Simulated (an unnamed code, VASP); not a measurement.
# CdF2 in two plane-wave programs

One calculation is typed for both programs; each brings its own data sets. How far apart do they land? The cell is taken from a series of runs on this material, whose earlier steps may have relaxed, scaled, displaced or heated it; both programs get it as it stands.

Program: the unnamed code. Level of theory: plane waves, with VASP 6.6.1 beside it; PBE. Results are calculated unless marked as measured.

**1. The starting structure**

The cell holds 3 atoms: 1 Cd and 2 F. Cell: a = 3.518 Å, b = 3.518 Å, c = 27.600 Å, α = 90.0°, β = 90.0°, γ = 120.0°. Vacuum lies along c.

Coordinates:

```cif
data_structure
_symmetry_space_group_name_H-M 'P 1'
_symmetry_Int_Tables_number 1
_cell_length_a 3.5182
_cell_length_b 3.5182
_cell_length_c 27.6000
_cell_angle_alpha 90.000
_cell_angle_beta 90.000
_cell_angle_gamma 120.000
_cell_volume 295.86
loop_
_atom_site_label
_atom_site_type_symbol
_atom_site_fract_x
_atom_site_fract_y
_atom_site_fract_z
_atom_site_occupancy
Cd1 Cd 0.00000 0.00000 0.36232 1
F2 F 0.33333 0.66667 0.39917 1
F3 F 0.66667 0.33333 0.32547 1
```

**2. VASP: zone-centre phonons, PBE, pair 1**

Second derivatives magnify differences that forces hide, and they need a tight electronic threshold.

Lines of VASP's logs that name or quote its potential files are left out.

File INCAR:

```
SYSTEM = CdF2
PREC = Accurate
ENCUT = 600
EDIFF = 1E-08
NELM = 120
ISMEAR = 0
SIGMA = 0.01
LREAL = .FALSE.
ALGO = Normal
GGA = PE
NBANDS = 19
LORBIT = 11
LWAVE = .FALSE.
LCHARG = .FALSE.
ISIF = 2
LDIPOL = .TRUE.
IDIPOL = 3
DIPOL = 0.5 0.5 0.362
LVHAR = .TRUE.
IBRION = 8
LASPH = .TRUE.
GGA_COMPAT = .FALSE.
EFERMI = MIDGAP
NELMDL = -8
KPAR = 2
```

File POSCAR:

```
CdF2
1.0
    3.5181955040      0.0000000000      0.0000000000
   -1.7590977520      3.0468466819      0.0000000000
    0.0000000000      0.0000000000     27.6000000000
Cd F
1 2
Direct
    0.0000000000      0.0000000000      0.3623188406
    0.3333333333      0.6666666667      0.3991685215
    0.6666666667      0.3333333333      0.3254691597
```

File KPOINTS:

```
Automatic mesh
0
Gamma
9 9 1
0 0 0
```

The projector-augmented-wave data sets are Cd and F (PBE family, release 64).

The run is started by

```
mpirun -np 2 vasp_std
```

Numbers of over 12 decimals in the logs are rounded to 6 here.

What it wrote:

```text
[banner, memory and clock lines left out]
running    2 mpi-ranks, on    1 nodes
 distrk:  each k-point on    1 cores,    2 groups
 distr:  one band on    1 cores,    1 groups

 POSCAR found type information on POSCAR CdF
 POSCAR found :  2 types and       3 ions
 LDA part: xc-table for (Slater+PW92), standard interpolation
 POSCAR, INCAR and KPOINTS ok, starting setup
 FFT: planning ... GRIDC
 FFT: planning ... GRID_SOFT
 FFT: planning ... GRID
 WAVECAR not read
 entering main loop
       N       E                     dE             d eps       ncg     rms          rms(c)
DAV:   1     0.254511072725E+03    0.25451E+03   -0.10703E+04   480   0.113E+03
DAV:   2     0.206686245810E+02   -0.23384E+03   -0.22000E+03   656   0.268E+02
DAV:   3    -0.120107032763E+02   -0.32679E+02   -0.32440E+02   526   0.112E+02
DAV:   4    -0.125519080056E+02   -0.54120E+00   -0.54090E+00   541   0.164E+01
DAV:   5    -0.125558723984E+02   -0.39644E-02   -0.39642E-02   530   0.128E+00
DAV:   6    -0.125559240088E+02   -0.51610E-04   -0.51610E-04   537   0.139E-01
DAV:   7    -0.125559249629E+02   -0.95410E-06   -0.95418E-06   553   0.158E-02
DAV:   8    -0.125559249839E+02   -0.21026E-07   -0.21041E-07   537   0.211E-03    0.104E+01
DAV:   9    -0.106748406097E+02    0.18811E+01   -0.73316E+00   653   0.420E+01    0.759E+00
DAV:  10    -0.107039560975E+02   -0.29115E-01   -0.86844E-01   477   0.891E+00    0.482E+00
DAV:  11    -0.106863047432E+02    0.17651E-01   -0.27493E-01   539   0.451E+00    0.102E+00
DAV:  12    -0.106701011324E+02    0.16204E-01   -0.76536E-02   546   0.282E+00    0.146E-01
DAV:  13    -0.106710454488E+02   -0.94432E-03   -0.52123E-03   531   0.793E-01    0.164E-01
DAV:  14    -0.106712706509E+02   -0.22520E-03   -0.39269E-04   562   0.221E-01    0.667E-02
[...]
DAV:  22    -0.106718311545E+02   -0.68985E-06   -0.29961E-08   433   0.114E-03    0.445E-04
DAV:  23    -0.106718322264E+02   -0.10719E-05   -0.72699E-08   451   0.116E-03    0.201E-04
DAV:  24    -0.106718331737E+02   -0.94722E-06   -0.13024E-08   437   0.457E-04    0.142E-04
DAV:  25    -0.106718334473E+02   -0.27361E-06   -0.44573E-09   435   0.394E-04    0.610E-05
DAV:  26    -0.106718336120E+02   -0.16475E-06   -0.64756E-10   427   0.196E-04    0.395E-05
DAV:  27    -0.106718336348E+02   -0.22775E-07   -0.40404E-11   447   0.101E-04    0.248E-05
DAV:  28    -0.106718336582E+02   -0.23385E-07    0.23744E-11   375   0.807E-05    0.597E-06
DAV:  29    -0.106718336610E+02   -0.28263E-08    0.12745E-10   449   0.206E-05
   1 F= -.10671834E+02 E0= -.10671834E+02  d E =0.000000E+00
 Linear response reoptimize wavefunctions to high precision
DAV:   1    -0.106718336624E+02   -0.13638E-08    0.16704E-10   378   0.128E-05
DAV:   2    -0.106718336624E+02   -0.49113E-10    0.14513E-10   452   0.284E-06
 Linear response DOF=           4
 Linear response progress:
  Degree of freedom:   1/  4
       N       E                     dE             d eps       ncg     rms          rms(c)
RMM:   1    -0.435557659551E+00   -0.43556E+00   -0.23190E-01  1665   0.321E+00
RMM:   2    -0.432503643728E+00    0.30540E-02   -0.77867E-03  1492   0.568E-01    0.136E-01
RMM:   3    -0.431607199729E+00    0.89644E-03   -0.37360E-04  1470   0.120E-01    0.663E-02
RMM:   4    -0.430924565939E+00    0.68263E-03   -0.13036E-04  1595   0.774E-02    0.174E-02
RMM:   5    -0.430726658522E+00    0.19791E-03   -0.72267E-06  1625   0.218E-02    0.487E-03
RMM:   6    -0.430729311352E+00   -0.26528E-05   -0.64472E-07  1677   0.548E-03    0.751E-04
RMM:   7    -0.430730504744E+00   -0.11934E-05   -0.34856E-08  1689   0.134E-03    0.284E-04
RMM:   8    -0.430729312705E+00    0.11920E-05   -0.27528E-09  1725   0.311E-04    0.464E-05
RMM:   9    -0.430728558565E+00    0.75414E-06    0.62436E-10  1636   0.131E-04    0.118E-05
RMM:  10    -0.430728589624E+00   -0.31060E-07    0.49654E-10  1716   0.300E-05    0.313E-06
RMM:  11    -0.430728598200E+00   -0.85760E-08   -0.27873E-09  1707   0.190E-05    0.115E-06
 first order change of Fermi-energy  -0.96171E-05
 force on displaced ion       1 direction 1 :  -7.725   0.000   0.000
 Linear response progress:
  Degree of freedom:   2/  4
       N       E                     dE             d eps       ncg     rms          rms(c)
RMM:   1    -0.504490646756E+00   -0.50449E+00   -0.54604E-01  1160   0.383E+00
RMM:   2    -0.456651232991E+00    0.47839E-01   -0.31124E-02   827   0.902E-01    0.204E-01
RMM:   3    -0.450816664657E+00    0.58346E-02   -0.48663E-03   780   0.392E-01    0.129E-01
RMM:   4    -0.449454059439E+00    0.13626E-02   -0.79291E-04   807   0.176E-01    0.658E-02
RMM:   5    -0.447917998569E+00    0.15361E-02   -0.18251E-03   843   0.229E-01    0.292E-02
RMM:   6    -0.448118087690E+00   -0.20009E-03   -0.29600E-04   854   0.787E-02    0.111E-02
RMM:   7    -0.448338403235E+00   -0.22032E-03   -0.52311E-05   862   0.341E-02    0.541E-03
RMM:   8    -0.448522021918E+00   -0.18362E-03   -0.51301E-05   872   0.288E-02    0.285E-03
RMM:   9    -0.448544691180E+00   -0.22669E-04   -0.47146E-06   847   0.790E-03    0.130E-03
RMM:  10    -0.448561442125E+00   -0.16751E-04   -0.40992E-06   875   0.687E-03    0.951E-04
RMM:  11    -0.448558178947E+00    0.32632E-05   -0.89623E-07   865   0.315E-03    0.347E-04
RMM:  12    -0.448556037394E+00    0.21416E-05   -0.19110E-07   881   0.143E-03    0.274E-04
RMM:  13    -0.448546178100E+00    0.98593E-05   -0.22687E-07   890   0.125E-03    0.886E-05
RMM:  14    -0.448543982130E+00    0.21960E-05   -0.33513E-07   869   0.278E-04    0.757E-05
RMM:  15    -0.448539608862E+00    0.43733E-05   -0.99529E-08   886   0.441E-04    0.240E-05
RMM:  16    -0.448538517934E+00    0.10909E-05   -0.19155E-07   876   0.164E-04    0.122E-05
RMM:  17    -0.448537877547E+00    0.64039E-06   -0.33849E-08   886   0.149E-04    0.545E-06
RMM:  18    -0.448537796103E+00    0.81445E-07   -0.51664E-08   873   0.679E-05    0.306E-06
RMM:  19    -0.448537798297E+00   -0.21948E-08   -0.53515E-09   840   0.307E-05    0.124E-06
 first order change of Fermi-energy   0.12148E+00
 force on displaced ion       1 direction 3 :   0.000  -0.000  -2.735
 Linear response progress:
  Degree of freedom:   3/  4
       N       E                     dE             d eps       ncg     rms          rms(c)
RMM:   1    -0.529835070765E+00   -0.52984E+00    0.71013E-01  3194   0.478E+00
RMM:   2    -0.527532212196E+00    0.23029E-02   -0.75210E-03  2406   0.678E-01    0.151E-01
RMM:   3    -0.528688670415E+00   -0.11565E-02   -0.38552E-04  2158   0.141E-01    0.866E-02
RMM:   4    -0.530128639165E+00   -0.14400E-02   -0.20419E-04  2312   0.983E-02    0.118E-02
RMM:   5    -0.530117111001E+00    0.11528E-04   -0.97206E-06  2606   0.171E-02    0.408E-03
RMM:   6    -0.530061331396E+00    0.55780E-04   -0.64562E-07  2550   0.559E-03    0.676E-04
RMM:   7    -0.530072405815E+00   -0.11074E-04   -0.55250E-08  2708   0.136E-03    0.342E-04
RMM:   8    -0.530075345982E+00   -0.29402E-05   -0.13536E-08  2690   0.704E-04    0.569E-05
RMM:   9    -0.530075289970E+00    0.56012E-07    0.10566E-09  2829   0.972E-05    0.227E-05
RMM:  10    -0.530075336695E+00   -0.46725E-07    0.22629E-08  2794   0.496E-05    0.348E-06
RMM:  11    -0.530075311342E+00    0.25353E-07    0.16055E-08  2787   0.225E-05    0.198E-06
RMM:  12    -0.530075317342E+00   -0.59995E-08    0.10473E-08  2633   0.203E-05    0.428E-07
 first order change of Fermi-energy   0.31047E+00
 force on displaced ion       2 direction 1 :  -3.918   0.000  -0.000
 Linear response progress:
  Degree of freedom:   4/  4
       N       E                     dE             d eps       ncg     rms          rms(c)
RMM:   1    -0.572992537096E+00   -0.57299E+00    0.50104E-01   990   0.473E+00
RMM:   2    -0.550710906500E+00    0.22282E-01   -0.10461E-02   821   0.772E-01    0.194E-01
RMM:   3    -0.551368477026E+00   -0.65757E-03   -0.12707E-03   793   0.211E-01    0.101E-01
RMM:   4    -0.551821163111E+00   -0.45269E-03   -0.18461E-04   820   0.891E-02    0.440E-02
RMM:   5    -0.552240926468E+00   -0.41976E-03   -0.61153E-05   820   0.446E-02    0.948E-03
RMM:   6    -0.552279755820E+00   -0.38829E-04   -0.47949E-06   801   0.129E-02    0.391E-03
RMM:   7    -0.552282829346E+00   -0.30735E-05   -0.56362E-07   829   0.489E-03    0.181E-03
RMM:   8    -0.552274006832E+00    0.88225E-05   -0.50206E-07   850   0.363E-03    0.951E-04
RMM:   9    -0.552296014504E+00   -0.22008E-04   -0.19577E-06   872   0.535E-03    0.608E-04
RMM:  10    -0.552295172053E+00    0.84245E-06   -0.39122E-08   871   0.153E-03    0.298E-04
RMM:  11    -0.552292769411E+00    0.24026E-05   -0.31028E-07   896   0.171E-03    0.148E-04
RMM:  12    -0.552290873571E+00    0.18958E-05   -0.74353E-09   882   0.522E-04    0.120E-04
RMM:  13    -0.552286927059E+00    0.39465E-05   -0.12245E-08   896   0.579E-04    0.459E-05
RMM:  14    -0.552285271695E+00    0.16554E-05    0.13672E-07   889   0.184E-04    0.302E-05
RMM:  15    -0.552283247102E+00    0.20246E-05    0.28497E-07   897   0.254E-04    0.149E-05
RMM:  16    -0.552282696900E+00    0.55020E-06    0.44166E-07   886   0.105E-04    0.865E-06
RMM:  17    -0.552282164160E+00    0.53274E-06    0.20935E-07   896   0.120E-04    0.495E-06
RMM:  18    -0.552282173026E+00   -0.88663E-08    0.26195E-07   897   0.711E-05    0.347E-06
RMM:  19    -0.552282202165E+00   -0.29139E-07    0.10496E-07   844   0.360E-05    0.134E-06
RMM:  20    -0.552282289561E+00   -0.87397E-07    0.68227E-08   805   0.300E-05    0.120E-06
RMM:  21    -0.552282308792E+00   -0.19231E-07    0.67103E-08   787   0.192E-05    0.576E-07
RMM:  22    -0.552282345842E+00   -0.37049E-07    0.32850E-08   791   0.199E-05    0.202E-07
RMM:  23    -0.552282356684E+00   -0.10843E-07    0.40740E-08   737   0.178E-05    0.189E-07
RMM:  24    -0.552282362130E+00   -0.54458E-08    0.47731E-09   753   0.178E-05    0.670E-08
 first order change of Fermi-energy  -0.21133E+01
 force on displaced ion       2 direction 3 :   0.000  -0.000  -7.906
 Linear response finished
```

Parts of OUTCAR (step 2):

```text
ion  position               nearest neighbor table
   1  0.000  0.000  0.362-   3 2.27   2 2.27   3 2.27   2 2.27   3 2.27   2 2.27
   2  0.333  0.667  0.399-   1 2.27   1 2.27   1 2.27
   3  0.667  0.333  0.325-   1 2.27   1 2.27   1 2.27

  LATTYP: Found a hexagonal cell.
 ALAT       =     3.5181955040
 C/A-ratio  =     7.8449307233

 Subroutine GETGRP returns: Found 12 space group operations
 (whereof  6 operations were pure point group operations)

The static configuration has the point symmetry C_3v.
 The point group associated with its full space group is D_3d.

 Found     12 irreducible k-points:

   k-points           NKPTS =     12   k-points in BZ     NKDIM =     12   number of bands    NBANDS=     19

   dimension x,y,z NGX =    28 NGY =   28 NGZ =  224
   dimension x,y,z NGXF=    56 NGYF=   56 NGZF=  448

   ENCUT  =  600.0 eV  44.10 Ry    6.64 a.u.   7.03  7.03 55.12*2*pi/ulx,y,z

   NELECT =      26.0000    total number of electrons

 k-points in reciprocal lattice and weights: Automatic mesh
   0.00000000  0.00000000  0.00000000       0.012
   0.11111111 -0.00000000  0.00000000       0.074
   0.22222222 -0.00000000  0.00000000       0.074
   0.33333333  0.00000000  0.00000000       0.074
   0.44444444 -0.00000000  0.00000000       0.074
   0.11111111  0.11111111  0.00000000       0.074
   0.22222222  0.11111111  0.00000000       0.148
   0.33333333  0.11111111  0.00000000       0.148
   0.44444444  0.11111111  0.00000000       0.074
   0.22222222  0.22222222  0.00000000       0.074
   0.33333333  0.22222222  0.00000000       0.148
   0.33333333  0.33333333  0.00000000       0.025

 dipolmoment           0.000000      0.000000      0.000000 electrons x Angstroem

 average (electrostatic) potential at core
       1 -45.6589       2 -84.2579       3 -84.2579

  Total        0.6211013      0.6211013      0.0206502      0.0000000      0.0000000      0.0000000
  in kB        3.3635150      3.3635150      0.1118294      0.0000000      0.0000000      0.0000000
  external PRESSURE =       2.2796198 kB  Pullay stress =       0.0000000 kB

  energy-cutoff  :      600.00
  volume of cell :      295.86
      direct lattice vectors                 reciprocal lattice vectors
     3.518195504  0.000000000  0.000000000     0.284236620  0.164104089  0.000000000
    -1.759097752  3.046846682  0.000000000     0.000000000  0.328208179  0.000000000
     0.000000000  0.000000000 27.600000000     0.000000000  0.000000000  0.036231884

 POSITION                                       TOTAL-FORCE (eV/Angst)
 -----------------------------------------------------------------------------------
      0.00000      0.00000     10.00000        -0.000000      0.000000      0.000000
     -0.00000      2.03123     11.01705        -0.000000      0.000000      0.068973
      1.75910      1.01562      8.98295         0.000000     -0.000000     -0.068973
 -----------------------------------------------------------------------------------
    total drift:                               -0.000000     -0.000000      0.000121

 Eigenvectors and eigenvalues of the dynamical matrix
 ----------------------------------------------------

   1 f  =   11.727976 THz    73.689044 2PiTHz  391.203155 cm-1    48.502988 meV
             X         Y         Z           dx          dy          dz
      0.000000  0.000000 10.000000     0.000000    0.000000   -0.299600
     -0.000000  2.031231 11.017051    -0.000000   -0.000000    0.674626
      1.759098  1.015616  8.982949    -0.000000   -0.000000    0.674626

   2 f  =    8.879557 THz    55.791901 2PiTHz  296.190136 cm-1    36.722880 meV
             X         Y         Z           dx          dy          dz
      0.000000  0.000000 10.000000    -0.000000   -0.000000   -0.000000
     -0.000000  2.031231 11.017051     0.000000    0.000000   -0.707107
      1.759098  1.015616  8.982949     0.000000    0.000000    0.707107

   3 f  =    8.155271 THz    51.241077 2PiTHz  272.030548 cm-1    33.727474 meV
             X         Y         Z           dx          dy          dz
      0.000000  0.000000 10.000000     0.502532    0.000010    0.000000
     -0.000000  2.031231 11.017051    -0.611335   -0.000012   -0.000000
      1.759098  1.015616  8.982949    -0.611335   -0.000012    0.000000

   4 f  =    8.155271 THz    51.241077 2PiTHz  272.030548 cm-1    33.727474 meV
             X         Y         Z           dx          dy          dz
      0.000000  0.000000 10.000000     0.000010   -0.502532   -0.000000
     -0.000000  2.031231 11.017051    -0.000012    0.611335    0.000000
      1.759098  1.015616  8.982949    -0.000012    0.611335   -0.000000

   5 f  =    7.148086 THz    44.912747 2PiTHz  238.434472 cm-1    29.562094 meV
             X         Y         Z           dx          dy          dz
      0.000000  0.000000 10.000000     0.000000    0.000000    0.000000
     -0.000000  2.031231 11.017051     0.707107    0.000003   -0.000000
      1.759098  1.015616  8.982949    -0.707107   -0.000003    0.000000

   6 f  =    7.148086 THz    44.912747 2PiTHz  238.434472 cm-1    29.562094 meV
             X         Y         Z           dx          dy          dz
      0.000000  0.000000 10.000000     0.000000    0.000000   -0.000000
     -0.000000  2.031231 11.017051     0.000003   -0.707107    0.000000
      1.759098  1.015616  8.982949    -0.000003    0.707107   -0.000000

   7 f/i=    0.000778 THz     0.004891 2PiTHz    0.025964 cm-1     0.003219 meV
             X         Y         Z           dx          dy          dz
      0.000000  0.000000 10.000000     0.860495    0.083726   -0.000000
     -0.000000  2.031231 11.017051     0.353673    0.034412   -0.000000
      1.759098  1.015616  8.982949     0.353673    0.034412   -0.000000

   8 f/i=    0.000778 THz     0.004891 2PiTHz    0.025964 cm-1     0.003219 meV
             X         Y         Z           dx          dy          dz
      0.000000  0.000000 10.000000    -0.083726    0.860495   -0.000000
     -0.000000  2.031231 11.017051    -0.034412    0.353673   -0.000000
      1.759098  1.015616  8.982949    -0.034412    0.353673   -0.000000

   9 f/i=    2.651522 THz    16.660001 2PiTHz   88.445237 cm-1    10.965807 meV
             X         Y         Z           dx          dy          dz
      0.000000  0.000000 10.000000     0.000000    0.000000    0.954065
     -0.000000  2.031231 11.017051     0.000000    0.000000    0.211849
      1.759098  1.015616  8.982949     0.000000    0.000000    0.211849

 ELASTIC MODULI CONTR FROM IONIC RELAXATION (kBar)
 Direction    XX          YY          ZZ          XY          YZ          ZX
 --------------------------------------------------------------------------------
 XX        -125.9038   -112.8419   -102.6751      0.0000     18.2870     -0.0000
 YY        -112.8419   -125.9038   -102.6751     -0.0000    -18.2870      0.0000
 ZZ        -102.6751   -102.6751    -88.3131      0.0000     -0.0000     -0.0000
 XY           0.0000     -0.0000      0.0000     -6.5309     -0.0000     16.0574
 YZ          18.2870    -18.2870     -0.0000     -0.0000    -51.2047      0.0000
 ZX          -0.0000      0.0000     -0.0000     16.0574      0.0000    -39.4801
 --------------------------------------------------------------------------------

 vacuum level on the upper side and lower side of the slab         0.986         0.986
```

The gap is read on the k-mesh alone, so it is an upper bound where the band edges lie off the mesh. Energies printed during the response cycles are not total energies of the cell.

**Rerun: the dipole correction in a response run**

The input of VASP's phonon run in step 2 combines linear response (IBRION = 8) with the dipole correction (LDIPOL). VASP doesn't warn of that, but in this version the combination can spoil the modes that move atoms along the normal. The modes show it: a free slab can be moved in any direction at no cost, so three of them must be zero, yet only two lie within 10 cm⁻¹ of zero.

The rerun leaves the dipole correction out. Changes to INCAR:

```diff
-LDIPOL = .TRUE.
-IDIPOL = 3
-DIPOL = 0.5 0.5 0.362
-LVHAR = .TRUE.
-KPAR = 2
+KPAR = 4
```

KPAR shares the k points among the ranks. The runs side by side:

| run | LDIPOL |
| --- | --- |
| first run | on |
| rerun | off |
| finite displacements | on |

The modes in cm⁻¹, with imaginary ones negative and each column sorted, so that a row need not be the same vibration throughout:

| no. | first run | rerun | finite displacements |
| --- | --- | --- | --- |
| 1 | -88.4 | -0.1 | -0.1 |
| 2 | 0.0 | 0.0 | -0.1 |
| 3 | 0.0 | 0.0 | 0.0 |
| 4 | 238.4 | 238.4 | 238.9 |
| 5 | 238.4 | 238.4 | 238.9 |
| 6 | 272.0 | 272.0 | 272.2 |
| 7 | 272.0 | 272.0 | 272.2 |
| 8 | 296.2 | 295.2 | 295.1 |
| 9 | 391.2 | 310.0 | 315.2 |

Finite displacements (IBRION = 6) are an independent check, and do work with the dipole correction. Row by row, the rerun and that check differ by at most 5.3 cm⁻¹. Differences are taken before rounding. The first run was on 2 MPI ranks of Intel Xeon Platinum 8259CL at 2.50GHz (Skylake/Cascade Lake), shared host. The new runs used another build of VASP 6.6.1, on 4 MPI ranks of AMD EPYC (Zen 4) in a virtual machine, shared host.

Row by row, the first run and the rerun differ most at no. 1 (-88.4 against -0.1 cm⁻¹) and no. 9 (391.2 against 310.0 cm⁻¹). These values supersede the first ones. Other numbers and conclusions above still rest on the first settings, and may be off too.

[end of part 1 of 2]

[Lines on the potential files, build, host, timing and source positions are cut from VASP's logs without a mark.]

[Logs are printed without paths, hosts, clocks, repeated set-up lines and the standing remarks that a program may print on its own settings, such as how far it seeks lower states.]

[Hosts, paths, dates, database ids (printed as entryN), source tags and the programs' standing remarks are cut or masked in the printed files.]

[VASP runs that did not converge can be left out without a line of their own.]
